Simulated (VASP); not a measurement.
# Si3Ge (P-6m2) in VASP: notebook

The runs below take Si3Ge through single point, relaxation of cell and atoms, with PBE.

Everything below comes from runs of VASP 6.6.1. Logs are shortened: lines on timing, memory, paths and dates and some standing lists are left out, and cuts for length are marked.

### 1 The cell of the first run

Symmetry: P-6m2, No. 187, hexagonal system. The conventional cell has a = 2.827 Å, b = 2.827 Å, c = 9.182 Å, α = 90.00°, β = 90.00°, γ = 120.00°. Si (site symmetry 3m) has 9 Si at 2.66 to 2.83 Å and 3 Ge at 2.97 Å within 3.5 Å. Within 3.5 Å of Si (site symmetry -6m2) lie 12 Si at 2.66 to 2.83 Å. Ge (site symmetry -6m2) has 6 Ge at 2.83 Å and 6 Si at 2.97 Å within 3.7 Å.

### 2 Single point, PBE

Contents of INCAR:

```
  PREC = Accurate
  ENCUT = 500
  EDIFF = 1E-6
  ISMEAR = 0
  SIGMA = 0.1
  LREAL = F
  LASPH = T
  NELM = 120
  ALGO = Normal
  ISIF = 2
  LWAVE = F
  LCHARG = T
  GGA = PE
  LELF = T
  LVHAR = T
  NBANDS = 21
  GGA_COMPAT = F
```

Contents of KPOINTS:

```
regular mesh
0
Gamma
  6 6 2
```

Contents of POSCAR:

```
Si3Ge
1.0
    2.8270737562      0.0000000000      0.0000000000
   -1.4135368781      2.4483176913      0.0000000000
    0.0000000000      0.0000000000      9.1821235477
Si Ge
3 1
Direct
    0.3333333333      0.6666666667      0.7294102018
    0.3333333333      0.6666666667      0.2705897982
    0.6666666667      0.3333333333      0.5000000000
    0.6666666667      0.3333333333      0.0000000000
```

Potentials or basis: VASP PAW PBE potentials, release 64 (Si, Ge_d).

Launch:

```console
cat potpaw_PBE.64/Si/POTCAR potpaw_PBE.64/Ge_d/POTCAR > POTCAR
mpirun -np 1 vasp_std > vasp.out
```

OUTCAR:

```text
PREC = Accurate
   ENCUT = 500
   EDIFF = 1E-6
   ISMEAR = 0
   LREAL = F
   LASPH = T
   NELM = 120
   ISIF = 2
   GGA = PE

 ion  position               nearest neighbor table
   1  0.333  0.667  0.729-   3 2.66   3 2.66   3 2.66   4 2.97   4 2.97   4 2.97
   2  0.333  0.667  0.271-   3 2.66   3 2.66   3 2.66   4 2.97   4 2.97   4 2.97
   3  0.667  0.333  0.500-   1 2.66   2 2.66   1 2.66   2 2.66   1 2.66   2 2.66
   4  0.667  0.333  0.000-   1 2.97   2 2.97   1 2.97   2 2.97   1 2.97   2 2.97

  LATTYP: Found a hexagonal cell.
 ALAT       =     2.8270737562
 C/A-ratio  =     3.2479250064

  Lattice vectors:

 A1 = (   2.8270737562,   0.0000000000,   0.0000000000)
 A2 = (  -1.4135368781,   2.4483176913,   0.0000000000)
 A3 = (   0.0000000000,   0.0000000000,   9.1821235477)

Analysis of symmetry for initial positions (statically):
=====================================================================
 Subroutine PRICEL returns:
 Original cell was already a primitive cell.

 Routine SETGRP: Setting up the symmetry group for a
 hexagonal supercell.

 Subroutine GETGRP returns: Found 12 space group operations
 (whereof 12 operations were pure point group operations)
 out of a pool of 24 trial point group operations.

The static configuration has the point symmetry D_3h.

Analysis of symmetry for dynamics (positions and initial velocities):
=====================================================================
 Subroutine PRICEL returns:
 Original cell was already a primitive cell.

 Routine SETGRP: Setting up the symmetry group for a
 hexagonal supercell.

 Subroutine GETGRP returns: Found 12 space group operations
 (whereof 12 operations were pure point group operations)
 out of a pool of 24 trial point group operations.

The dynamic configuration has the point symmetry D_3h.

 Subroutine INISYM returns: Found 12 space group operations
 (whereof 12 operations are pure point group operations),
 and found     1 'primitive' translations

----------------------------------------------------------------------------------------

                                     Primitive cell

  volume of cell :      63.5548

  direct lattice vectors                    reciprocal lattice vectors
     2.827073756  0.000000000  0.000000000     0.353722643  0.204221863  0.000000000
    -1.413536878  2.448317691  0.000000000     0.000000000  0.408443726  0.000000000
     0.000000000  0.000000000  9.182123548     0.000000000  0.000000000  0.108907269

  length of vectors
     2.827073756  2.827073756  9.182123548     0.408443726  0.408443726  0.108907269

  position of ions in fractional coordinates (direct lattice)
     0.333333333  0.666666667  0.729410202
     0.333333333  0.666666667  0.270589798
     0.666666667  0.333333333  0.500000000
     0.666666667  0.333333333  0.000000000

  ion indices of the primitive-cell ions
   primitive index   ion index
                 1           1
                 2           2
                 3           3
                 4           4

----------------------------------------------------------------------------------------

 KPOINTS: regular mesh

Automatic generation of k-mesh.
 Grid dimensions read from file:
 generate k-points for:    6    6    2

 Generating k-lattice:

  Cartesian coordinates                     Fractional coordinates (reciprocal lattice)
     0.058953774  0.034036977  0.000000000     0.166666667  0.000000000  0.000000000
     0.000000000  0.068073954  0.000000000     0.000000000  0.166666667  0.000000000
     0.000000000  0.000000000  0.054453635     0.000000000  0.000000000  0.500000000

  Length of vectors
     0.068073954  0.068073954  0.054453635

  Shift w.r.t. Gamma in fractional coordinates (k-lattice)
     0.000000000  0.000000000  0.000000000

 Subroutine IBZKPT returns following result:
 ===========================================

 Found     14 irreducible k-points:

 Following reciprocal coordinates:
            Coordinates               Weight
  0.000000  0.000000  0.000000      1.000000
  0.166667  0.000000  0.000000      6.000000
  0.333333  0.000000  0.000000      6.000000
  0.500000 -0.000000  0.000000      3.000000
  0.166667  0.166667  0.000000      6.000000
  0.333333  0.166667  0.000000     12.000000
  0.333333  0.333333  0.000000      2.000000
  0.000000  0.000000  0.500000      1.000000
  0.166667  0.000000  0.500000      6.000000
  0.333333  0.000000  0.500000      6.000000
  0.500000 -0.000000  0.500000      3.000000
  0.166667  0.166667  0.500000      6.000000
  0.333333  0.166667  0.500000     12.000000
  0.333333  0.333333  0.500000      2.000000
   k-points           NKPTS =     14   k-points in BZ     NKDIM =     14   number of bands    NBANDS=     21
   number of dos      NEDOS =    301   number of ions     NIONS =      4
   total plane-waves  NPLWV =  40320
   dimension x,y,z NGX =    24 NGY =   24 NGZ =   70
   dimension x,y,z NGXF=    48 NGYF=   48 NGZF=  140
   ions per type =               3   1
   NGX,Y,Z   is equivalent  to a cutoff of  14.11, 14.11, 12.67 a.u.
   NGXF,Y,Z  is equivalent  to a cutoff of  28.23, 28.23, 25.35 a.u.
 SYSTEM =  unknown system
   PREC   = accura    normal or accurate (medium, high low for compatibility)
   ISTART =      0    job   : 0-new  1-cont  2-samecut
   ICHARG =      2    charge: 1-file 2-atom 10-const
   ISPIN  =      1    spin polarized calculation?
   LNONCOLLINEAR =      F non collinear calculations
   LSORBIT =      F    spin-orbit coupling
   LASPH  =      T    aspherical Exc in radial PAW
   ENCUT  =  500.0 eV  36.75 Ry    6.06 a.u.   5.15  5.15 16.74*2*pi/ulx,y,z
   NELM   =    120;   NELMIN=  2; NELMDL= -5     # of ELM steps
   EDIFF  = 0.1E-05   stopping-criterion for ELM
   LREAL  =      F    real-space projection
   EDIFFG = 0.1E-04   stopping-criterion for IOM
   NSW    =      0    number of steps for IOM
   IBRION =     -1    ionic relax: 0-MD 1-quasi-New 2-CG
   NFREE  =      0    steps in history (QN), initial steepest desc. (CG)
   ISIF   =      2    stress and relaxation
   ISYM   =      2    0-nonsym 1-usesym 2-fastsym
   POTIM  = 0.5000    time-step for ionic-motion
   TEBEG  =    0.0;   TEEND  =   0.0 temperature during run
   PSTRESS=    0.0 pullay stress
   NELECT =      26.0000    total number of electrons
   NUPDOWN=      -1.0000    fix difference up-down
   EMIN   =  10.00;   EMAX   =-10.00  energy-range for DOS
   EFERMI =   0.00;   METHOD = LEGACY
   ISMEAR =     0;   SIGMA  =   0.10  broadening in eV -4-tet -1-fermi 0-gaus
   EFERMI_NEDOS =   21; number of points for ismear=-14 and -15
   IALGO  =     38    algorithm
   IMIX   =      4    mixing-type and parameters
     AMIX     =   0.40;   BMIX     =  1.00
     AMIX_MAG =   1.60;   BMIX_MAG =  1.00
  volume/ion in A,a.u.               =      15.89       107.22
  Fermi-wavevector in a.u.,A,eV,Ry     =   1.215299  2.296583 20.095159  1.476953
  Thomas-Fermi vector in A             =   2.350691
   LORBIT       =      0    0 simple, 1 ext, 2 COOP (PROOUT), +10 PAW based schemes
   GGA     = PE    functional components
   LHFCALC =     F    Hartree Fock is set to
   AEXX    =    0.0000 exact exchange contribution
   IVDW    =     0    specifies the selected vdW correction
   LEPSILON=     F    determine dielectric tensor
   LRPA    =     F    only Hartree local field effects (RPA)
 non-spin polarized calculation
 Gauss-broadening in eV      SIGMA  =   0.10
  energy-cutoff  :      500.00
  volume of cell :       63.55
 maximum number of plane-waves:      1626
 NGX is ok and might be reduce to    24
   NGX = 11   NGY = 11   NGZ = 33

 number of electron      26.0000005 magnetization

 Free energy of the ion-electron system (eV)
  ---------------------------------------------------
  ext. energy  EPLUGINS =         0.00000000
  ---------------------------------------------------
  free energy    TOTEN  =       -18.75614806 eV

  energy without entropy =      -18.74927095  energy(sigma->0) =      -18.75270950

 E-fermi :   9.1040     XC(G=0): -11.1477

 val. band max:        9.0917380946   @ k =   0.3333   0.0000   0.5000
 cond. band min:       9.2014835083   @ k =   0.1667   0.1667   0.0000
 fundamental gap:      0.1097454137
 Fermi energy:         9.1039608598

 k-point     1 :       0.0000    0.0000    0.0000
  band No.  band energies     occupation
      1     -16.0282      2.00000
      2     -16.0282      2.00000
      3     -16.0271      2.00000
      4     -15.9232      2.00000
      5     -15.9232      2.00000
      6      -5.0612      2.00000
[... 13 lines left out ...]
     20      18.1765      0.00000
     21      19.5473      0.00000

 k-point     2 :       0.1667    0.0000    0.0000
  band No.  band energies     occupation
      1     -16.0420      2.00000
      2     -15.9978      2.00000
      3     -15.9934      2.00000
      4     -15.9433      2.00000
      5     -15.9276      2.00000
      6      -4.3861      2.00000
[... 13 lines left out ...]
     20      17.3553      0.00000
     21      17.7123      0.00000

 k-point     3 :       0.3333    0.0000    0.0000
  band No.  band energies     occupation
      1     -16.0703      2.00000
      2     -15.9829      2.00000
      3     -15.9408      2.00000
      4     -15.9365      2.00000
      5     -15.9233      2.00000
      6      -2.3763      2.00000
[... 13 lines left out ...]
     20      14.2468      0.00000
     21      14.7018      0.00000
[... 217 lines left out ...]
 k-point    13 :       0.3333    0.1667    0.5000
  band No.  band energies     occupation
      1     -16.0429      2.00000
      2     -15.9920      2.00000
      3     -15.9512      2.00000
      4     -15.9409      2.00000
      5     -15.9029      2.00000
      6      -0.1809      2.00000
[... 13 lines left out ...]
     20      13.8119      0.00000
     21      14.7903      0.00000

 k-point    14 :       0.3333    0.3333    0.5000
  band No.  band energies     occupation
      1     -15.9784      2.00000
      2     -15.9767      2.00000
      3     -15.9688      2.00000
      4     -15.9673      2.00000
      5     -15.9278      2.00000
      6       2.6579      2.00000
[... 13 lines left out ...]
     20      12.9685      0.00000
     21      13.9871      0.00000

------------------------ aborting loop because EDIFF is reached ----------------------------------------

  FORCE on cell =-STRESS in cart. coord.  units (eV):
  Direction    XX          YY          ZZ          XY          YZ          ZX
  --------------------------------------------------------------------------------------
  -------------------------------------------------------------------------------------
  Total        0.0125726      0.0125726     -0.1136456      0.0000000      0.0000000      0.0000000
  in kB        0.3169468      0.3169468     -2.8649388      0.0000000      0.0000000      0.0000000
  external PRESSURE =      -0.7436818 kB  Pullay stress =       0.0000000 kB

 VOLUME and BASIS-vectors are now :
 -----------------------------------------------------------------------------
  energy-cutoff  :      500.00
  volume of cell :       63.55
      direct lattice vectors                 reciprocal lattice vectors
     2.827073756  0.000000000  0.000000000     0.353722643  0.204221863  0.000000000
    -1.413536878  2.448317691  0.000000000     0.000000000  0.408443726  0.000000000
     0.000000000  0.000000000  9.182123548     0.000000000  0.000000000  0.108907269

 POSITION                                       TOTAL-FORCE (eV/Angst)
 -----------------------------------------------------------------------------------
     -0.00000      1.63221      6.69753         0.000000      0.000000      0.005990
     -0.00000      1.63221      2.48459        -0.000000      0.000000     -0.005990
      1.41354      0.81611      4.59106        -0.000000      0.000000      0.000000
      1.41354      0.81611      0.00000        -0.000000     -0.000000      0.000000
 -----------------------------------------------------------------------------------
    total drift:                               -0.000000      0.000000      0.000000

  FREE ENERGIE OF THE ION-ELECTRON SYSTEM (eV)
  ---------------------------------------------------
  free  energy   TOTEN  =       -18.7561480571 eV

  energy  without entropy=      -18.7492709504  energy(sigma->0) =      -18.75270950
```

Run time: 25 s. Hardware: 1 thread of Intel Xeon Platinum 8488C (Sapphire Rapids), shared host; peak memory 0.17 GiB.

What came out:

```
Free energy            : -18.7561 eV
Pressure               : -0.1 GPa
Largest force          : 0.006 eV/Å
Band gap on the k mesh : zero (bands 13 and 14 overlap by 10.09 eV)
```

Forces in eV/Å, atoms in the order of the input:
```
Si   0.000  0.000  0.006
Si   0.000  0.000 -0.006
Si   0.000  0.000  0.000
Ge   0.000  0.000  0.000
```

Caveat: the k points lie up to 0.43 Å⁻¹ apart, too coarse for converged energies and pressures of a metal.

(Continued in part 2 of 2.)

The gap in the log of VASP goes by the Fermi energy; the results here count the filled bands.
